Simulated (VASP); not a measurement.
# LiF (Griceite) (Fm-3m) in VASP: notebook

Aim: see how the results for LiF (Griceite) move with the level of theory and the settings. Levels: PBE, PBEsol. Tasks: relaxation of the atoms, relaxation of cell and atoms.

All numbers are computed with VASP 6.6.1; they aren't measurements. Logs are shortened: lines on timing, memory, paths and dates and some standing lists are left out, and cuts for length are marked.

### Step 1. Starting point

Symmetry: Fm-3m, No. 225, cubic system. The conventional cell has a = 4.028 Å, b = 4.028 Å, c = 4.028 Å, α = 90.00°, β = 90.00°, γ = 90.00°. Li (site symmetry m-3m) has 6 F at 2.01 Å as nearest neighbours. F (site symmetry m-3m) is surrounded by 6 Li at 2.01 Å.

### Step 2. Relaxation of the atoms, PBE (a relaxed cell with its volume scaled by 1.06)

INCAR

```
SYSTEM = LiF
PREC = Accurate
ENCUT = 300
EDIFF = 1E-7
ISMEAR = 0
SIGMA = 0.03
LREAL = .FALSE.
LASPH = .TRUE.
NELM = 80
ALGO = Fast
ISIF = 2
LWAVE = .FALSE.
LCHARG = .FALSE.
GGA = PE
IBRION = 2
NSW = 40
EDIFFG = -0.01
```

KPOINTS

```
Automatic mesh
0
G
  6 6 6
  0 0 0
```

POSCAR

```
LiF                                     
1.0
    0.0000000000      1.9853302259      1.9853302259
    1.9853302259      0.0000000000      1.9853302259
    1.9853302259      1.9853302259      0.0000000000
  Li              F             
     1     1
Direct
     0.0000000000000000    0.0000000000000000    0.0000000000000000
     0.5000000000000000    0.5000000000000000    0.5000000000000000
```

Potentials or basis: VASP PAW PBE potentials, release 64 (Li_sv, F_s).

Started as:

```console
cat potpaw_PBE.64/Li_sv/POTCAR potpaw_PBE.64/F_s/POTCAR > POTCAR
mpirun -np 1 vasp_std > vasp.out
```

OUTCAR:

```text
SYSTEM = LiF
   PREC = Accurate
   ENCUT = 300
   EDIFF = 1E-7
   ISMEAR = 0
   LREAL = .FALSE.
   LASPH = .TRUE.
   NELM = 80
   ISIF = 2
   GGA = PE
   IBRION = 2
   NSW = 40
   EDIFFG = -0.01

 ion  position               nearest neighbor table
   1  0.000  0.000  0.000-   2 1.99   2 1.99   2 1.99   2 1.99   2 1.99   2 1.99
   2  0.500  0.500  0.500-   1 1.99   1 1.99   1 1.99   1 1.99   1 1.99   1 1.99

  LATTYP: Found a face centered cubic cell.
 ALAT       =     3.9706604518

  Lattice vectors:

 A1 = (   0.0000000000,   1.9853302259,   1.9853302259)
 A2 = (   1.9853302259,   0.0000000000,   1.9853302259)
 A3 = (   1.9853302259,   1.9853302259,   0.0000000000)

Analysis of symmetry for initial positions (statically):
=====================================================================
 Subroutine PRICEL returns:
 Original cell was already a primitive cell.

 Routine SETGRP: Setting up the symmetry group for a
 face centered cubic supercell.

 Subroutine GETGRP returns: Found 48 space group operations
 (whereof 48 operations were pure point group operations)
 out of a pool of 48 trial point group operations.

The static configuration has the point symmetry O_h .

Analysis of symmetry for dynamics (positions and initial velocities):
=====================================================================
 Subroutine PRICEL returns:
 Original cell was already a primitive cell.

 Routine SETGRP: Setting up the symmetry group for a
 face centered cubic supercell.

 Subroutine GETGRP returns: Found 48 space group operations
 (whereof 48 operations were pure point group operations)
 out of a pool of 48 trial point group operations.

The dynamic configuration has the point symmetry O_h .

 Subroutine INISYM returns: Found 48 space group operations
 (whereof 48 operations are pure point group operations),
 and found     1 'primitive' translations

----------------------------------------------------------------------------------------

                                     Primitive cell

  volume of cell :      15.6505

  direct lattice vectors                    reciprocal lattice vectors
     0.000000000  1.985330226  1.985330226    -0.251847271  0.251847271  0.251847271
[... 81 lines left out ...]
   IBRION =      2    ionic relax: 0-MD 1-quasi-New 2-CG
   NFREE  =      1    steps in history (QN), initial steepest desc. (CG)
   ISIF   =      2    stress and relaxation
   ISYM   =      2    0-nonsym 1-usesym 2-fastsym
   POTIM  = 0.5000    time-step for ionic-motion
   TEBEG  =    0.0;   TEEND  =   0.0 temperature during run
   PSTRESS=    0.0 pullay stress
   NELECT =      10.0000    total number of electrons
   NUPDOWN=      -1.0000    fix difference up-down
   EMIN   =  10.00;   EMAX   =-10.00  energy-range for DOS
   EFERMI =   0.00;   METHOD = LEGACY
   ISMEAR =     0;   SIGMA  =   0.03  broadening in eV -4-tet -1-fermi 0-gaus
   EFERMI_NEDOS =   21; number of points for ismear=-14 and -15
   IALGO  =     68    algorithm
   IMIX   =      4    mixing-type and parameters
     AMIX     =   0.40;   BMIX     =  1.00
     AMIX_MAG =   1.60;   BMIX_MAG =  1.00
  volume/ion in A,a.u.               =       7.83        52.81
  Fermi-wavevector in a.u.,A,eV,Ry     =   1.410042  2.664593 27.051358  1.988219
  Thomas-Fermi vector in A             =   2.532036
   LORBIT       =      0    0 simple, 1 ext, 2 COOP (PROOUT), +10 PAW based schemes
   GGA     = PE    functional components
   LHFCALC =     F    Hartree Fock is set to
   AEXX    =    0.0000 exact exchange contribution
   IVDW    =     0    specifies the selected vdW correction
   LEPSILON=     F    determine dielectric tensor
   LRPA    =     F    only Hartree local field effects (RPA)
 conjugate gradient relaxation of ions
 non-spin polarized calculation
 RMM-DIIS sequential band-by-band and
 Gauss-broadening in eV      SIGMA  =   0.03
  energy-cutoff  :      300.00
  volume of cell :       15.65
 maximum number of plane-waves:       194
   NGX =  7   NGY =  7   NGZ =  7

 number of electron      10.0000013 magnetization

 Free energy of the ion-electron system (eV)
  ---------------------------------------------------
  ext. energy  EPLUGINS =         0.00000000
  ---------------------------------------------------
  free energy    TOTEN  =       -10.12058284 eV

  energy without entropy =      -10.12058284  energy(sigma->0) =      -10.12058284

 E-fermi :  -0.1599     XC(G=0): -10.1950

 val. band max:       -0.3318890718   @ k =   0.0000   0.0000   0.0000
 cond. band min:      10.5644133463   @ k =   0.5000   0.0000   0.0000
 fundamental gap:     10.8963024181
 Fermi energy:        -0.1598746697

 k-point     1 :       0.0000    0.0000    0.0000
  band No.  band energies     occupation
      1     -41.8056      2.00000
      2     -20.3368      2.00000
      3      -0.3319      2.00000
      4      -0.3319      2.00000
      5      -0.3319      2.00000
      6      10.6259      0.00000
      7      24.0862      0.00000
      8      24.3464      0.00000
      9      24.3775      0.00000
[... 169 lines left out ...]
 k-point    16 :      -0.3333    0.5000    0.1667
  band No.  band energies     occupation
      1     -41.7261      2.00000
      2     -19.6663      2.00000
      3      -3.0861      2.00000
      4      -2.0158      2.00000
      5      -1.1691      2.00000
      6      14.8525      0.00000
      7      15.3195      0.00000
      8      17.8332      0.00000
      9      22.2857      0.00000

------------------------ aborting loop because EDIFF is reached ----------------------------------------

  FORCE on cell =-STRESS in cart. coord.  units (eV):
  Direction    XX          YY          ZZ          XY          YZ          ZX
  --------------------------------------------------------------------------------------
  -------------------------------------------------------------------------------------
  Total       -0.5394637     -0.5394637     -0.5394637      0.0000000     -0.0000000      0.0000000
  in kB      -55.2261268    -55.2261268    -55.2261268      0.0000000     -0.0000000      0.0000000
  external PRESSURE =     -55.2261268 kB  Pullay stress =       0.0000000 kB

 VOLUME and BASIS-vectors are now :
 -----------------------------------------------------------------------------
  energy-cutoff  :      300.00
  volume of cell :       15.65
      direct lattice vectors                 reciprocal lattice vectors
     0.000000000  1.985330226  1.985330226    -0.251847271  0.251847271  0.251847271
     1.985330226  0.000000000  1.985330226     0.251847271 -0.251847271  0.251847271
     1.985330226  1.985330226  0.000000000     0.251847271  0.251847271 -0.251847271

 POSITION                                       TOTAL-FORCE (eV/Angst)
 -----------------------------------------------------------------------------------
      0.00000      0.00000      0.00000         0.000000      0.000000      0.000000
      1.98533      1.98533      1.98533        -0.000000     -0.000000     -0.000000
 -----------------------------------------------------------------------------------
    total drift:                                0.000000      0.000000      0.000000

  FREE ENERGIE OF THE ION-ELECTRON SYSTEM (eV)
  ---------------------------------------------------
  free  energy   TOTEN  =       -10.1205828363 eV

  energy  without entropy=      -10.1205828363  energy(sigma->0) =      -10.12058284

 reached required accuracy - stopping structural energy minimisation
```

OSZICAR:

```text
N       E                     dE             d eps       ncg     rms          rms(c)
DAV:   1     0.218648113836E+02    0.21865E+02   -0.40361E+03   305   0.774E+02
DAV:   2    -0.102750549634E+02   -0.32140E+02   -0.32010E+02   297   0.188E+02
DAV:   3    -0.107126146073E+02   -0.43756E+00   -0.43691E+00   347   0.214E+01
[... 14 lines left out ...]
RMM:  18    -0.101205829447E+02   -0.11580E-05   -0.11531E-06   261   0.824E-03    0.740E-04
RMM:  19    -0.101205826213E+02    0.32341E-06   -0.43989E-07   233   0.446E-03    0.742E-04
RMM:  20    -0.101205829309E+02   -0.30959E-06   -0.13406E-07   228   0.345E-03    0.376E-04
RMM:  21    -0.101205828256E+02    0.10535E-06   -0.11197E-07   176   0.225E-03    0.105E-04
RMM:  22    -0.101205828363E+02   -0.10693E-07    0.19529E-08   137   0.161E-03
   1 F= -.10120583E+02 E0= -.10120583E+02  d E =-.101206E+02
```

Wall time 4.4 s (1 thread of Intel Xeon Platinum 8375C at 2.90GHz (Ice Lake), shared host); peak memory 0.11 GiB.

The run converged, but a check on its numbers failed (symmetry, net force, bounds or a known fault of this set-up), so they aren't taken as properties of the crystal.

Caveat: the k mesh is coarse (spacing up to 0.46 Å⁻¹), so the values aren't converged; the cutoff lies under the usual one of these potentials, so the numbers hold a large basis-set error; the relaxation stopped at its first step, so nothing moved.

### Step 3. Relaxation of cell and atoms, PBEsol

INCAR

```
PREC = Accurate
ENCUT = 600
EDIFF = 1E-6
ISMEAR = 0
SIGMA = 0.03
LREAL = F
LASPH = T
NELM = 80
ALGO = Normal
ISIF = 3
LWAVE = F
LCHARG = F
GGA = PS
IBRION = 2
NSW = 90
EDIFFG = -0.01
```

KPOINTS

```
Automatic mesh
0
Gamma
  12 12 12
```

POSCAR

```
LiF
1.0
    0.0000000000      2.0140000000      2.0140000000
    2.0140000000      0.0000000000      2.0140000000
    2.0140000000      2.0140000000      0.0000000000
Li F
1 1
Direct
    0.0000000000      0.0000000000      0.0000000000
    0.5000000000      0.5000000000      0.5000000000
```

Potentials or basis: VASP PAW PBE potentials, release 64 (Li_sv, F).

Started as:

```console
cat potpaw_PBE.64/Li_sv/POTCAR potpaw_PBE.64/F/POTCAR > POTCAR
mpirun -np 1 vasp_std > vasp.out
```

Wall time 8.8 s (1 thread of Intel Xeon 6975P-C (Granite Rapids), shared host); peak memory 0.13 GiB.

Results (log left out):

| Item | Value |
| --- | --- |
| Free energy | -9.8568 eV |
| Relaxed volume | 7.98 Å³/atom |
| Relaxed cell | a = 2.826 Å, b = 2.826 Å, c = 2.826 Å, α = 60.00°, β = 60.00°, γ = 60.00° |
| Space group after relaxing (to 0.05 Å) | Fm-3m (No. 225) |
| Energy gained by relaxing | 0.9 meV/atom |
| Ionic steps | 4 |
| Pressure after relaxing | 0.0 GPa |
| Band gap on the k mesh | 9.12 eV, direct |

The path:
```tsv
step	energy change (eV)	largest force (eV/Å)	pressure (GPa)	volume (Å³)
1	0.0000	0.0000	-1.55	16.34
2	-0.0014	0.0000	-0.80	16.15
3	-0.0018	0.0000	-0.20	16.01
4	-0.0019	0.0000	0.03	15.96
```

Final structure:
```
Li F
1.0
     0.00000    1.99848    1.99848
     1.99848    0.00000    1.99848
     1.99848    1.99848    0.00000
Li F
1 1
Direct
  0.00000 0.00000 0.00000
  0.50000 0.50000 0.50000
```

Levels at points of the mesh, in eV from the valence-band top:
```tsv
k point	band 2	band 3	band 4	band 5	band 6	band 7	band 8	band 9
(0.00, 0.00, 0.00)	-19.93	0.00	0.00	0.00	9.12	24.13	24.13	24.13
(0.50, 0.00, 0.00)	-19.47	-2.63	-0.24	-0.24	10.69	16.83	18.92	18.92
(0.50, 0.50, 0.00)	-19.18	-3.16	-1.05	-1.05	14.85	16.30	17.61	20.35
```

Caveat: the cutoff is under 1.25 times the usual one of these potentials, so pressure, stress and relaxed cells hold a basis-set (Pulay) error; the PAW data sets were made with another functional, which shifts forces and pressure a little.

### Step 4. Relaxation of cell and atoms, PBEsol

This run uses another cell than the first one, of 7.98 Å³/atom, 0.977 times its volume.

INCAR: that of step 3 with these lines changed.

```diff
@@ -2,3 +2,3 @@
 ENCUT = 600
-EDIFF = 1E-6
+EDIFF = 1E-7
 ISMEAR = 0
@@ -15,2 +15,2 @@
 NSW = 90
-EDIFFG = -0.01
+EDIFFG = -0.005
```

KPOINTS is that of step 3.

POSCAR

```
LiF                                     
1.0
    0.0000000000      1.9984797588      1.9984797588
    1.9984797588     -0.0000000000      1.9984797588
    1.9984797588      1.9984797588      0.0000000000
  Li              F             
     1     1
Direct
     0.0000000000000000    1.0000000000000000    0.0000000000000000
     0.5000000000000000    0.5000000000000000    0.5000000000000000
```

Potentials or basis: VASP PAW PBE potentials, release 64 (Li_sv, F).

Started as:

```console
cat potpaw_PBE.64/Li_sv/POTCAR potpaw_PBE.64/F/POTCAR > POTCAR
mpirun -np 1 vasp_std > vasp.out
```

OUTCAR:

```text
PREC = Accurate
   ENCUT = 600
   EDIFF = 1E-7
   ISMEAR = 0
   LREAL = F
   LASPH = T
   NELM = 80
   ISIF = 3
   GGA = PS
   IBRION = 2
   NSW = 90
   EDIFFG = -0.005

 ion  position               nearest neighbor table
   1  0.000  0.000  0.000-   2 2.00   2 2.00   2 2.00   2 2.00   2 2.00   2 2.00
   2  0.500  0.500  0.500-   1 2.00   1 2.00   1 2.00   1 2.00   1 2.00   1 2.00

  LATTYP: Found a face centered cubic cell.
 ALAT       =     3.9969595176

  Lattice vectors:

 A1 = (   0.0000000000,   1.9984797588,   1.9984797588)
 A2 = (   1.9984797588,   0.0000000000,   1.9984797588)
 A3 = (   1.9984797588,   1.9984797588,   0.0000000000)

Analysis of symmetry for initial positions (statically):
=====================================================================
 Subroutine PRICEL returns:
 Original cell was already a primitive cell.

 Routine SETGRP: Setting up the symmetry group for a
 face centered cubic supercell.

 Subroutine GETGRP returns: Found 48 space group operations
 (whereof 48 operations were pure point group operations)
 out of a pool of 48 trial point group operations.

The static configuration has the point symmetry O_h .

Analysis of symmetry for dynamics (positions and initial velocities):
=====================================================================
 Subroutine PRICEL returns:
 Original cell was already a primitive cell.

 Routine SETGRP: Setting up the symmetry group for a
 face centered cubic supercell.

 Subroutine GETGRP returns: Found 48 space group operations
 (whereof 48 operations were pure point group operations)
 out of a pool of 48 trial point group operations.

The dynamic configuration has the point symmetry O_h .

 Subroutine INISYM returns: Found 48 space group operations
 (whereof 48 operations are pure point group operations),
 and found     1 'primitive' translations

----------------------------------------------------------------------------------------

                                     Primitive cell

  volume of cell :      15.9635
[... 113 lines left out ...]
   LORBIT       =      0    0 simple, 1 ext, 2 COOP (PROOUT), +10 PAW based schemes
   GGA     = PS    functional components
   LHFCALC =     F    Hartree Fock is set to
   AEXX    =    0.0000 exact exchange contribution
   IVDW    =     0    specifies the selected vdW correction
   LEPSILON=     F    determine dielectric tensor
   LRPA    =     F    only Hartree local field effects (RPA)
 conjugate gradient relaxation of ions
 non-spin polarized calculation
 Gauss-broadening in eV      SIGMA  =   0.03
  energy-cutoff  :      600.00
  volume of cell :       15.96
 maximum number of plane-waves:       547
   NGX = 11   NGY = 11   NGZ = 11

 number of electron      10.0000000 magnetization

 number of electron       9.9999996 magnetization

 Free energy of the ion-electron system (eV)
  ---------------------------------------------------
  ext. energy  EPLUGINS =         0.00000000
  ---------------------------------------------------
  free energy    TOTEN  =        -9.85491060 eV

  energy without entropy =       -9.85491060  energy(sigma->0) =       -9.85491060

 E-fermi :  -0.6912     XC(G=0): -10.3190

 val. band max:       -0.9695193479   @ k =   0.0000   0.0000   0.0000
 cond. band min:       8.1544821614   @ k =   0.0000   0.0000   0.0000
 fundamental gap:      9.1240015093
 Fermi energy:        -0.6911583250

 k-point     1 :       0.0000    0.0000    0.0000
  band No.  band energies     occupation
      1     -41.1247      2.00000
      2     -20.8983      2.00000
      3      -0.9695      2.00000
      4      -0.9695      2.00000
      5      -0.9695      2.00000
      6       8.1545      0.00000
      7      23.1562      0.00000
      8      23.1567      0.00000
      9      23.1788      0.00000
[... 265 lines left out ...]
 k-point    24 :      -0.4167    0.1667    0.0000
  band No.  band energies     occupation
      1     -41.0483      2.00000
      2     -20.3635      2.00000
      3      -3.4560      2.00000
      4      -1.9451      2.00000
      5      -1.3383      2.00000
      6      10.8329      0.00000
      7      15.0582      0.00000
      8      18.2131      0.00000
      9      18.2294      0.00000

 [... further k-points ...]
[... 5 lines left out ...]
  --------------------------------------------------------------------------------------
  -------------------------------------------------------------------------------------
  Total        0.0084141      0.0084141      0.0084141      0.0000000      0.0000000     -0.0000000
  in kB        0.8444751      0.8444751      0.8444751      0.0000000      0.0000000     -0.0000000
  external PRESSURE =       0.8444751 kB  Pullay stress =       0.0000000 kB

 VOLUME and BASIS-vectors are now :
 -----------------------------------------------------------------------------
  energy-cutoff  :      600.00
  volume of cell :       15.96
      direct lattice vectors                 reciprocal lattice vectors
     0.000000000  1.998479759  1.998479759    -0.250190175  0.250190175  0.250190175
     1.998479759  0.000000000  1.998479759     0.250190175 -0.250190175  0.250190175
     1.998479759  1.998479759  0.000000000     0.250190175  0.250190175 -0.250190175

 POSITION                                       TOTAL-FORCE (eV/Angst)
 -----------------------------------------------------------------------------------
      0.00000      0.00000      0.00000        -0.000000     -0.000000     -0.000000
      1.99848      1.99848      1.99848         0.000000      0.000000      0.000000
 -----------------------------------------------------------------------------------
    total drift:                               -0.000000     -0.000000      0.000000

  FREE ENERGIE OF THE ION-ELECTRON SYSTEM (eV)
  ---------------------------------------------------
  free  energy   TOTEN  =        -9.8549106018 eV

  energy  without entropy=       -9.8549106018  energy(sigma->0) =       -9.85491060

 reached required accuracy - stopping structural energy minimisation
```

OSZICAR:

```text
N       E                     dE             d eps       ncg     rms          rms(c)
DAV:   1     0.338216912729E+02    0.33822E+02   -0.61908E+03  1352   0.125E+03
DAV:   2    -0.923562717640E+01   -0.43057E+02   -0.42562E+02  1455   0.219E+02
DAV:   3    -0.102674230672E+02   -0.10318E+01   -0.10301E+01  1675   0.324E+01
DAV:   4    -0.102792384712E+02   -0.11815E-01   -0.11811E-01  1723   0.346E+00
DAV:   5    -0.102793055134E+02   -0.67042E-04   -0.67042E-04  1678   0.193E-01    0.406E+00
DAV:   6    -0.985473408780E+01    0.42457E+00   -0.22171E+00  1322   0.117E+01    0.140E+00
DAV:   7    -0.985258486383E+01    0.21492E-02   -0.16620E-02  1810   0.150E+00    0.834E-01
DAV:   8    -0.985480022239E+01   -0.22154E-02   -0.12618E-02  1834   0.158E+00    0.946E-02
DAV:   9    -0.985487365400E+01   -0.73432E-04   -0.88590E-04  1413   0.336E-01    0.416E-02
DAV:  10    -0.985490986459E+01   -0.36211E-04   -0.11877E-04  1504   0.105E-01    0.485E-03
DAV:  11    -0.985491052046E+01   -0.65586E-06   -0.20426E-06  1725   0.191E-02    0.188E-03
DAV:  12    -0.985491062551E+01   -0.10505E-06   -0.45762E-07  1487   0.780E-03    0.866E-04
DAV:  13    -0.985491060177E+01    0.23734E-07   -0.51730E-08   823   0.245E-03
   1 F= -.98549106E+01 E0= -.98549106E+01  d E =-.985491E+01
```

It took 4.5 s on 1 thread of Intel Xeon 6975P-C (Granite Rapids), shared host; peak memory 0.14 GiB.

Results:

| Quantity | Value |
| --- | --- |
| Free energy | -9.8549 eV |
| Pressure after relaxing | 0.1 GPa |
| Band gap on the k mesh | 9.12 eV, direct |

Final structure:
```
CELL_PARAMETERS angstrom
0.00000 1.99848 1.99848
1.99848 0.00000 1.99848
1.99848 1.99848 0.00000
ATOMIC_POSITIONS crystal
Li 0.00000 0.00000 0.00000
F 0.50000 0.50000 0.50000
```

Caveat: the cutoff is under 1.25 times the usual one of these potentials, so pressure, stress and relaxed cells hold a basis-set (Pulay) error; the relaxation stopped at its first step, so nothing moved; the PAW data sets were made with another functional, which shifts forces and pressure a little.

Refining the calculation:

A setting needs another look in one of the VASP runs behind these results (LiF, PBE, 6×6×6 mesh, Li_sv F_s). ENCUT = 300 eV lies below the default cutoff (ENMAX) of the Li_sv potential. An incomplete basis shows most in the stress, where it acts as a false pressure (Pulay stress), and so also in a relaxed cell. The usual choice for stresses is about 1.3 times the largest ENMAX.

So the calculation was run again with this line in the INCAR, and nothing else changed:

```
ENCUT = 650
```

|  | first run | second run |
| --- | --- | --- |
| pressure (GPa) | -5.52 | 5.35 |
| gap on the k mesh (eV) | 10.90 | 9.48 |

With the change the pressure rises by 10.87 GPa and the gap falls by 1.42 eV. As far as this setting goes, the second run's values are the better ones. The other settings and the input cell are as before, and weren't tested.

Both runs used VASP 6.6.1, the later one in a build with local bug fixes that don't change this comparison. The second took 3 s on one core of an Intel Xeon 6975P-C, on a shared host.
